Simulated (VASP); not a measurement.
# GW on KBr: a test of the settings

Aim: test the GW correction to the gap of KBr. The starting structure is a measured crystal structure from the Crystallography Open Database. Cell and atoms stay as given.

Main program and level: VASP 6.6.1; GW on LDA orbitals, with plane waves and PAW data sets made for GW.

## (1) Set-up

The structure is cubic, space group Fm-3m (No. 225). Conventional cell: a = 6.585 Å, b = 6.585 Å, c = 6.585 Å, α = 90.00°, β = 90.00°, γ = 90.00°. Nearest to Br lie 6 K at 3.29 Å. Nearest to K lie 6 Br at 3.29 Å. Farther neighbours and most contacts between anions are not listed.

## (2) G0W0 (response cutoff 100 eV, 3×3×3 mesh)

It reads the orbitals and their derivatives (WAVECAR and WAVEDER) of a run with the empty bands, which follows a ground-state run; neither is shown.

Contents of INCAR:

```
SYSTEM = KBr
PREC = Accurate
ENCUT = 300
ISMEAR = 0
SIGMA = 0.01
LREAL = .FALSE.
GGA = CA
NBANDS = 164
ALGO = EVGW0
NELMGW = 1
ENCUTGW = 100
NOMEGA = 40
PRECFOCK = Fast
NBANDSGW = 16
LWAVE = .FALSE.
LCHARG = .FALSE.
```

Contents of POSCAR:

```
KBr
1.0
    0.0000000000      3.2923500000      3.2923500000
    3.2923500000      0.0000000000      3.2923500000
    3.2923500000      3.2923500000      0.0000000000
Br K
1 1
Direct
    0.5000000000      0.5000000000      0.5000000000
    0.0000000000      0.0000000000      0.0000000000
```

Contents of KPOINTS:

```
Automatic mesh
0
Gamma
3 3 3
0 0 0
```

Potentials, in the order of the species: Br_GW and K_sv_GW (LDA family, release 64).

On the command line:

```sh
$ mpirun -np 4 vasp_std
```

Log:

```text
[banner, memory and clock lines left out]
running    4 mpi-ranks, on    1 nodes
 distrk:  each k-point on    4 cores,    1 groups
 distr:  one band on    1 cores,    4 groups

 POSCAR found type information on POSCAR BrK
 POSCAR found :  2 types and       2 ions
|                                                                             |
|           W    W    AA    RRRRR   N    N  II  N    N   GGGG   !!!           |
|           W    W   A  A   R    R  NN   N  II  NN   N  G    G  !!!           |
|           W    W  A    A  R    R  N N  N  II  N N  N  G       !!!           |
|           W WW W  AAAAAA  RRRRR   N  N N  II  N  N N  G  GGG   !            |
|           WW  WW  A    A  R   R   N   NN  II  N   NN  G    G                |
|           W    W  A    A  R    R  N    N  II  N    N   GGGG   !!!           |
|                                                                             |
|     The default for ENCUTGWSOFT is different in this version of VASP.       |
|     please manually set ENCUTGWSOFT =100 in the INCAR file.                 |
|                                                                             |

 LDA part: xc-table for (Slater(with rela. corr.)+CA(PZ))
 , standard interpolation
 found WAVECAR, reading the header
 POSCAR, INCAR and KPOINTS ok, starting setup
 FFT: planning ... GRIDC
 FFT: planning ... GRID_SOFT
 FFT: planning ... GRID
 reading WAVECAR
 the WAVECAR file was read successfully
 initial charge from wavefunction
 available memory per node:    183.10 GB, setting MAXMEM to    187496

 The Fermi energy was updated, please check that it is located mid-gap
 values below the HOMO (VB) or above the LUMO (CB) will cause erroneous energies
 E-fermi :   1.2798

 calculate exact exchange contribution
 the WAVEDER file was read successfully
energies w=
    0.000    0.000    1.155    0.000    2.304    0.000    3.440    0.000
    4.557    0.000    5.653    0.000    6.726    0.000    7.775    0.000
    8.800    0.000    9.805    0.000   10.792    0.000   11.765    0.000
   12.729    0.000   13.688    0.000   14.647    0.000   15.614    0.000
   16.593    0.000   17.593    0.000   18.621    0.000   19.686    0.000
   20.800    0.000   21.973    0.000   23.222    0.000   24.564    0.000
   26.020    0.000   27.618    0.000   29.393    0.000   31.390    0.000
   33.669    0.000   36.311    0.000   39.429    0.000   43.181    0.000
   47.805    0.000   53.665    0.000   61.349    0.000   71.873    0.000
   87.162    0.000  111.345    0.000  155.171    0.000  258.211    0.000
 responsefunction array rank=     172
 LDA part: xc-table for (Slater(with rela. corr.)+CA(PZ))
 , standard interpolation

 min. memory requirement per mpi rank     90.1 MB, per node    360.2 MB

 allocating  10 responsefunctions rank=   172
 shmem allocating  40 responsefunctions rank=   172
 response function shared by NCSHMEM nodes    1
 Doing           10  frequencies on each core in blocks of           40
NQ=   1    0.0000    0.0000    0.0000,
|.........|.........|.........|.........|.........|.........|.........|.........
 performed         88000 updates of chi_q(r,r)
[... 10 lines left out ...]
|.........|.........|.........|.........|.........|.........|.........|.........
 performed        641000 updates of chi_q(r,r)
 total number of BLAS operations        136.78 Gflops
 resolving degeneracies of screened two electron integrals

 calculate QP shifts <psi_nk| G(iteration)W_0 |psi_nk>: iteration 1
 entering main loop
```

The job ended after 7 s (4 MPI ranks of Intel Xeon Platinum 8375C at 2.90GHz (Ice Lake), shared host; peak memory 0.6 GiB; 25 s of CPU time).

Lines that name or quote the potential files are left out of all logs, and their timing lines are given in words.

From OUTCAR (step 2):

```text
ion  position               nearest neighbor table
   1  0.500  0.500  0.500-
   2  0.000  0.000  0.000-

  LATTYP: Found a face centered cubic cell.
 ALAT       =     6.5847000000

 Subroutine GETGRP returns: Found 48 space group operations
 (whereof 48 operations were pure point group operations)

The static configuration has the point symmetry O_h .

 Found      4 irreducible k-points:

   k-points           NKPTS =      4   k-points in BZ     NKDIM =     27   number of bands    NBANDS=    164

   dimension x,y,z NGX =    28 NGY =   28 NGZ =   28
   dimension x,y,z NGXF=    56 NGYF=   56 NGZF=   56

   ENCUT  =  300.0 eV  22.05 Ry    4.70 a.u.   6.58  6.58  6.58*2*pi/ulx,y,z

   NELECT =      16.0000    total number of electrons

  energy-cutoff  :      300.00
  volume of cell :       71.38
      direct lattice vectors                 reciprocal lattice vectors
     0.000000000  3.292350000  3.292350000    -0.151867207  0.151867207  0.151867207
     3.292350000  0.000000000  3.292350000     0.151867207 -0.151867207  0.151867207
     3.292350000  3.292350000  0.000000000     0.151867207  0.151867207 -0.151867207

 k-points in reciprocal lattice and weights: Automatic mesh
   0.00000000  0.00000000  0.00000000       0.037
   0.33333333  0.00000000  0.00000000       0.296
   0.33333333  0.33333333  0.00000000       0.222
  -0.33333333  0.33333333  0.00000000       0.444

 E-fermi :   1.2798

 QP shifts <psi_nk| G(iteration)W_0 |psi_nk>: iteration 1
 for sc-GW calculations column KS-energies equals QP-energies in previous step
 and V_xc(KS)=  KS-energies - (<T + V_ion + V_H > + <T+V_H+V_ion>^1  + <V_x>^1)
 k-point   1 :       0.0000    0.0000    0.0000
  band No.  KS-energies  QP-energies   sigma(KS)   V_xc(KS)     V^pw_x(r,r')   Z            occupation Imag(sigma)
    ...
      5     -11.8589     -14.6214     -21.2229     -17.7371     -24.5482       0.7925       2.0000       0.1988
      6      -0.7440      -2.3071     -14.7678     -12.7953     -16.5257       0.7924       2.0000       0.1368
      7      -0.7440      -2.3071     -14.7678     -12.7953     -16.5257       0.7924       2.0000       0.1368
      8      -0.7440      -2.3071     -14.7678     -12.7953     -16.5257       0.7924       2.0000       0.1368
      9       3.3037       4.4116      -6.0147      -7.3349      -3.0876       0.8392       0.0000      -0.1110
     10       6.5986       8.2642      -6.7020      -8.7050      -3.5564       0.8315       0.0000      -0.1370
     11       6.5986       8.2642      -6.7020      -8.7050      -3.5564       0.8315       0.0000      -0.1370
     12       6.5986       8.2642      -6.7020      -8.7050      -3.5564       0.8315       0.0000      -0.1370
    ...

 k-point   2 :       0.3333    0.0000    0.0000
  band No.  KS-energies  QP-energies   sigma(KS)   V_xc(KS)     V^pw_x(r,r')   Z            occupation Imag(sigma)
    ...
      5     -11.6796     -14.2136     -20.7205     -17.5183     -24.3370       0.7913       2.0000       0.3159
      6      -1.7567      -3.3984     -13.5239     -11.4339     -15.2998       0.7855       2.0000       0.1521
      7      -1.0185      -2.5982     -14.4551     -12.4585     -16.2221       0.7911       2.0000       0.1399
      8      -1.0185      -2.5982     -14.4551     -12.4585     -16.2221       0.7911       2.0000       0.1399
      9       5.1117       6.2472      -6.3275      -7.6940      -3.3482       0.8310       0.0000      -0.1189
     10       6.6884       8.1268      -7.0171      -8.7742      -3.8588       0.8186       0.0000      -0.1481
     11       7.8028       9.6072      -7.0996      -9.3020      -3.7871       0.8193       0.0000      -0.1558
     12       7.8028       9.6072      -7.0996      -9.3020      -3.7871       0.8193       0.0000      -0.1558
    ...

 k-point   3 :       0.3333    0.3333    0.0000
  band No.  KS-energies  QP-energies   sigma(KS)   V_xc(KS)     V^pw_x(r,r')   Z            occupation Imag(sigma)
    ...
      5     -11.8337     -14.4916     -20.8801     -17.5229     -24.3518       0.7917       2.0000       0.2621
      6      -1.6219      -3.2637     -13.8273     -11.7359     -15.6338       0.7850       2.0000       0.1500
      7      -0.9853      -2.5841     -14.5671     -12.5515     -16.3455       0.7932       2.0000       0.1388
      8      -0.9853      -2.5841     -14.5671     -12.5515     -16.3455       0.7932       2.0000       0.1388
      9       5.1133       6.4241      -5.9162      -7.4855      -2.9614       0.8353       0.0000      -0.1244
     10       5.4759       6.7722      -6.7100      -8.2734      -3.6054       0.8291       0.0000      -0.1242
     11       8.1530      10.4079      -8.3710     -11.1158      -5.0272       0.8215       0.0000      -0.1470
     12       8.5565       9.8210      -6.8343      -8.3915      -3.4820       0.8121       0.0000      -0.1775
    ...

 k-point   4 :      -0.3333    0.3333    0.0000
  band No.  KS-energies  QP-energies   sigma(KS)   V_xc(KS)     V^pw_x(r,r')   Z            occupation Imag(sigma)
    ...
      5     -11.7468     -14.3257     -20.7796     -17.5170     -24.3441       0.7905       2.0000       0.2974
      6      -1.5969      -3.2383     -13.8081     -11.7220     -15.6023       0.7868       2.0000       0.1497
      7      -1.3949      -3.0311     -14.1287     -12.0552     -15.9315       0.7891       2.0000       0.1444
      8      -1.1122      -2.7037     -14.4147     -12.3952     -16.1988       0.7881       2.0000       0.1417
      9       5.9193       7.2113      -6.3587      -7.9191      -3.3320       0.8280       0.0000      -0.1316
     10       7.0198       8.3809      -6.7824      -8.4443      -3.6190       0.8191       0.0000      -0.1541
     11       7.5276       8.9664      -7.1384      -8.8823      -3.8408       0.8250       0.0000      -0.1413
     12       8.0979      10.0219      -7.5233      -9.8800      -4.0755       0.8164       0.0000      -0.1681
    ...
```

G0W0 (response cutoff 100 eV, 3×3×3 mesh): the quasiparticle gap on this mesh is 6.719 eV, +2.671 eV from the LDA gap on the same points, with 164 bands.

## (3) G0W0 (response cutoff 160 eV, 3×3×3 mesh)

It reads the orbitals and their derivatives (WAVECAR and WAVEDER) of a run with the empty bands, which follows a ground-state run; neither is shown.

INCAR: that of step 2 with these lines changed.

```diff
@@ -7,6 +7,6 @@
 GGA = CA
-NBANDS = 164
+NBANDS = 332
 ALGO = EVGW0
 NELMGW = 1
-ENCUTGW = 100
+ENCUTGW = 160
 NOMEGA = 40
```

POSCAR is that of step 2.

KPOINTS is that of step 2.

On the command line:

```sh
$ mpirun -np 4 vasp_std
```

Log:

```text
[banner, memory and clock lines left out]
running    4 mpi-ranks, on    1 nodes
[...]
|                                                                             |
|           W    W    AA    RRRRR   N    N  II  N    N   GGGG   !!!           |
|           W    W   A  A   R    R  NN   N  II  NN   N  G    G  !!!           |
|           W    W  A    A  R    R  N N  N  II  N N  N  G       !!!           |
|           W WW W  AAAAAA  RRRRR   N  N N  II  N  N N  G  GGG   !            |
|           WW  WW  A    A  R   R   N   NN  II  N   NN  G    G                |
|           W    W  A    A  R    R  N    N  II  N    N   GGGG   !!!           |
|                                                                             |
|     The default for ENCUTGWSOFT is different in this version of VASP.       |
|     please manually set ENCUTGWSOFT =160 in the INCAR file.                 |
|                                                                             |

 LDA part: xc-table for (Slater(with rela. corr.)+CA(PZ))
[...]
min. memory requirement per mpi rank    174.8 MB, per node    699.3 MB

 allocating  10 responsefunctions rank=   332
 shmem allocating  40 responsefunctions rank=   332
 response function shared by NCSHMEM nodes    1
 Doing           10  frequencies on each core in blocks of           40
NQ=   1    0.0000    0.0000    0.0000,
|.........|.........|.........|.........|.........|.........|.........|.........
 performed        182000 updates of chi_q(r,r)
[... 7 lines left out ...]
 performed        907000 updates of chi_q(r,r)
 total number of BLAS operations        784.12 Gflops
NQ=   4   -0.3333    0.3333    0.0000,
|.........|.........|.........|.........|.........|.........|.........|.........
 performed       1312000 updates of chi_q(r,r)
 total number of BLAS operations       1122.62 Gflops
 resolving degeneracies of screened two electron integrals

 calculate QP shifts <psi_nk| G(iteration)W_0 |psi_nk>: iteration 1
 entering main loop
[key lines of the parts left out:]
E-fermi :   1.2798
```

The job ended after 27 s (4 MPI ranks; peak memory 0.97 GiB; 1.7 min of CPU time).

From OUTCAR (step 3):

```text
 QP shifts <psi_nk| G(iteration)W_0 |psi_nk>: iteration 1
 for sc-GW calculations column KS-energies equals QP-energies in previous step
 and V_xc(KS)=  KS-energies - (<T + V_ion + V_H > + <T+V_H+V_ion>^1  + <V_x>^1)
 k-point   1 :       0.0000    0.0000    0.0000
  band No.  KS-energies  QP-energies   sigma(KS)   V_xc(KS)     V^pw_x(r,r')   Z            occupation Imag(sigma)
    ...
      5     -11.8589     -14.7807     -21.4523     -17.7371     -24.5482       0.7865       2.0000       0.1988
      6      -0.7440      -2.5362     -15.0626     -12.7953     -16.5257       0.7905       2.0000       0.1388
      7      -0.7440      -2.5362     -15.0626     -12.7953     -16.5257       0.7905       2.0000       0.1388
      8      -0.7440      -2.5362     -15.0626     -12.7953     -16.5257       0.7905       2.0000       0.1388
      9       3.3037       4.3577      -6.0781      -7.3349      -3.0876       0.8386       0.0000      -0.1077
     10       6.5986       8.2043      -6.7727      -8.7050      -3.5564       0.8310       0.0000      -0.1360
     11       6.5986       8.2043      -6.7727      -8.7050      -3.5564       0.8310       0.0000      -0.1360
     12       6.5986       8.2043      -6.7727      -8.7050      -3.5564       0.8310       0.0000      -0.1360
    ...

[... 1 part as in an earlier step ...]

[... 2 further parts left out ...]
[key lines of the parts left out:]
E-fermi :   1.2798
```

G0W0 (response cutoff 160 eV, 3×3×3 mesh): the quasiparticle gap on this mesh is 6.894 eV, +2.846 eV from the LDA gap on the same points, with 332 bands.

## (4) G0W0 (response cutoff 240 eV, 3×3×3 mesh)

It reads the orbitals and their derivatives (WAVECAR and WAVEDER) of a run with the empty bands, which follows a ground-state run; neither is shown.

INCAR: that of step 3 with these lines changed.

```diff
@@ -7,6 +7,6 @@
 GGA = CA
-NBANDS = 332
+NBANDS = 604
 ALGO = EVGW0
 NELMGW = 1
-ENCUTGW = 160
+ENCUTGW = 240
 NOMEGA = 40
```

POSCAR is that of step 3.

KPOINTS is that of step 3.

On the command line:

```sh
$ mpirun -np 4 vasp_std
```

Log:

```text
[banner, memory and clock lines left out]
running    4 mpi-ranks, on    1 nodes
[...]
|                                                                             |
|           W    W    AA    RRRRR   N    N  II  N    N   GGGG   !!!           |
|           W    W   A  A   R    R  NN   N  II  NN   N  G    G  !!!           |
|           W    W  A    A  R    R  N N  N  II  N N  N  G       !!!           |
|           W WW W  AAAAAA  RRRRR   N  N N  II  N  N N  G  GGG   !            |
|           WW  WW  A    A  R   R   N   NN  II  N   NN  G    G                |
|           W    W  A    A  R    R  N    N  II  N    N   GGGG   !!!           |
|                                                                             |
|     The default for ENCUTGWSOFT is different in this version of VASP.       |
|     please manually set ENCUTGWSOFT =240 in the INCAR file.                 |
|                                                                             |

 LDA part: xc-table for (Slater(with rela. corr.)+CA(PZ))
[...]
min. memory requirement per mpi rank    414.8 MB, per node   1659.1 MB

 allocating  10 responsefunctions rank=   612
 shmem allocating  40 responsefunctions rank=   612
 response function shared by NCSHMEM nodes    1
 Doing           10  frequencies on each core in blocks of           40
NQ=   1    0.0000    0.0000    0.0000,
|.........|.........|.........|.........|.........|.........|.........|.........
 performed        334000 updates of chi_q(r,r)
 total number of BLAS operations        993.32 Gflops
NQ=   2    0.3333    0.0000    0.0000,
|.........|.........|.........|.........|.........|.........|.........|.........
 performed       1036000 updates of chi_q(r,r)
 total number of BLAS operations       3021.87 Gflops
NQ=   3    0.3333    0.3333    0.0000,
|.........|.........|.........|.........|.........|.........|.........|.........
 performed       1660000 updates of chi_q(r,r)
 total number of BLAS operations       4893.70 Gflops
NQ=   4   -0.3333    0.3333    0.0000,
|.........|.........|.........|.........|.........|.........|.........|.........
 performed       2400000 updates of chi_q(r,r)
 total number of BLAS operations       7069.72 Gflops
 resolving degeneracies of screened two electron integrals

 calculate QP shifts <psi_nk| G(iteration)W_0 |psi_nk>: iteration 1
 entering main loop
[key lines of the parts left out:]
E-fermi :   1.2798
```

The job ended after 1.7 min (4 MPI ranks; peak memory 2 GiB; 6.7 min of CPU time).

OUTCAR, selected parts (step 4):

```text
 QP shifts <psi_nk| G(iteration)W_0 |psi_nk>: iteration 1
 for sc-GW calculations column KS-energies equals QP-energies in previous step
 and V_xc(KS)=  KS-energies - (<T + V_ion + V_H > + <T+V_H+V_ion>^1  + <V_x>^1)
 k-point   1 :       0.0000    0.0000    0.0000
  band No.  KS-energies  QP-energies   sigma(KS)   V_xc(KS)     V^pw_x(r,r')   Z            occupation Imag(sigma)
    ...
      5     -11.8589     -14.9462     -21.6380     -17.7371     -24.5482       0.7914       2.0000       0.1641
      6      -0.7440      -2.6636     -15.2281     -12.7953     -16.5257       0.7890       2.0000       0.1134
      7      -0.7440      -2.6636     -15.2281     -12.7953     -16.5257       0.7890       2.0000       0.1134
      8      -0.7440      -2.6636     -15.2281     -12.7953     -16.5257       0.7890       2.0000       0.1134
      9       3.3037       4.3119      -6.1316      -7.3349      -3.0876       0.8379       0.0000      -0.1204
     10       6.5986       8.1751      -6.8065      -8.7050      -3.5564       0.8304       0.0000      -0.1430
     11       6.5986       8.1751      -6.8065      -8.7050      -3.5564       0.8304       0.0000      -0.1430
     12       6.5986       8.1751      -6.8065      -8.7050      -3.5564       0.8304       0.0000      -0.1430
    ...

[... 1 part as in an earlier step ...]

[... 2 further parts left out ...]
[key lines of the parts left out:]
E-fermi :   1.2798
```

G0W0 (response cutoff 240 eV, 3×3×3 mesh): the quasiparticle gap on this mesh is 6.976 eV, +2.928 eV from the LDA gap on the same points, with 604 bands.

## Correction: the frequency grid was too coarse

One setting of the run of step 3 needs a second look, although the log doesn't warn of it: the frequency grid. With NOMEGA = 40 and the range left to VASP, the grid reaches 257 eV, and near 10 eV its points lie 0.99 eV apart. A coarse grid also brings a wide broadening, because the default CSHIFT goes as OMEGAMAX/NOMEGA, and that shifts the quasiparticle levels.

The cure is more frequencies, with the end of the grid's dense part (OMEGAMAX) set by hand. CSHIFT is fixed as well, or the broadening would change with every grid. After a fresh ground state and empty bands, the GW step runs with these changes:

```diff
-NOMEGA = 40
+NOMEGA = 768
+MAXMEM = 1400
+OMEGAMAX = 30
+CSHIFT = 0.2
```

MAXMEM only caps each rank's memory. Started by `mpirun -np 4 vasp_std`, it gives these band edges in OUTCAR:

```text
 k-point   1 :       0.0000    0.0000    0.0000
  band No.  KS-energies  QP-energies   sigma(KS)   V_xc(KS)     V^pw_x(r,r')   Z            occupation Imag(sigma)
    ...
      8      -0.7440      -2.5183     -15.0425     -12.7953     -16.5257       0.7896       2.0000       0.0225
      9       3.3037       4.3399      -6.1079      -7.3349      -3.0876       0.8445       0.0000      -0.0333
```

All runs of the test:

| run | NOMEGA | OMEGAMAX (eV) | CSHIFT (eV) | spacing near 10 eV (eV) | gap (eV) | wall time |
| --- | --- | --- | --- | --- | --- | --- |
| first run | 40 | default | default | 0.99 | 6.894 | 27 s |
| the same again | 40 | default | default | 0.99 | 6.894 | 33 s |
| test | 192 | 30 | 0.4 | 0.30 | 6.865 | 56 s |
| test | 192 | 30 | 0.2 | 0.30 | 6.888 | 51 s |
| test | 384 | 30 | 0.2 | 0.15 | 6.869 | 81 s |
| rerun | 768 | 30 | 0.2 | 0.07 | 6.858 | 2.5 min |

Doubling the grid from 384 to 768 points moves the gap by 10 meV. Halving the broadening from 0.4 to 0.2 eV moves it by 23 meV. That leaves about 0.03 eV of doubt from the frequency integration. Differences are taken before rounding. The first run was on 4 MPI ranks of Intel Xeon Platinum 8375C at 2.90GHz (Ice Lake), shared host. The new runs used another build of VASP 6.6.1, on 4 MPI ranks of AMD EPYC (Zen 3) in a virtual machine, shared host.

Each of these GW runs was repeated in this way:

| run | first gap (eV) | rerun (eV) | change (eV) | NOMEGA | last doubling (eV) | wall time, on various hosts |
| --- | --- | --- | --- | --- | --- | --- |
| G0W0 on LDA, 164 bands, ENCUTGW 100 eV (step 2) | 6.719 | 6.687 | -0.031 | 40 → 768 | -0.005 | 7 s (4 ranks) → 53 s (4 ranks) |
| G0W0 on LDA, 332 bands, ENCUTGW 160 eV (step 3) | 6.894 | 6.858 | -0.036 | 40 → 768 | -0.010 | 27 s (4 ranks) → 2.5 min (4 ranks) |
| G0W0 on LDA, 604 bands, ENCUTGW 240 eV (step 4) | 6.976 | 6.942 | -0.034 | 40 → 768 | -0.010 | 1.7 min (4 ranks) → 6.5 min (32 ranks) |

The coarse grids put every gap too high, by 0.03 to 0.04 eV. The reruns' values replace them. Differences between these gaps change by up to 0.004 eV. Anything else that rests on VASP's first quasiparticle levels still carries the first grid's error. The reruns keep the bands, response cutoff and k mesh of the first, so they say nothing about convergence in those.

(Part 1 of 2 ends here.)

[Lines on the potential files, build, host, timing and source positions are cut from VASP's logs without a mark.]

[Logs are printed without paths, hosts, clocks, repeated set-up lines and the standing remarks that a program may print on its own settings, such as how far it seeks lower states.]

[Hosts, paths, dates, database ids (printed as entryN), source tags and the programs' standing remarks are cut or masked in the printed files.]
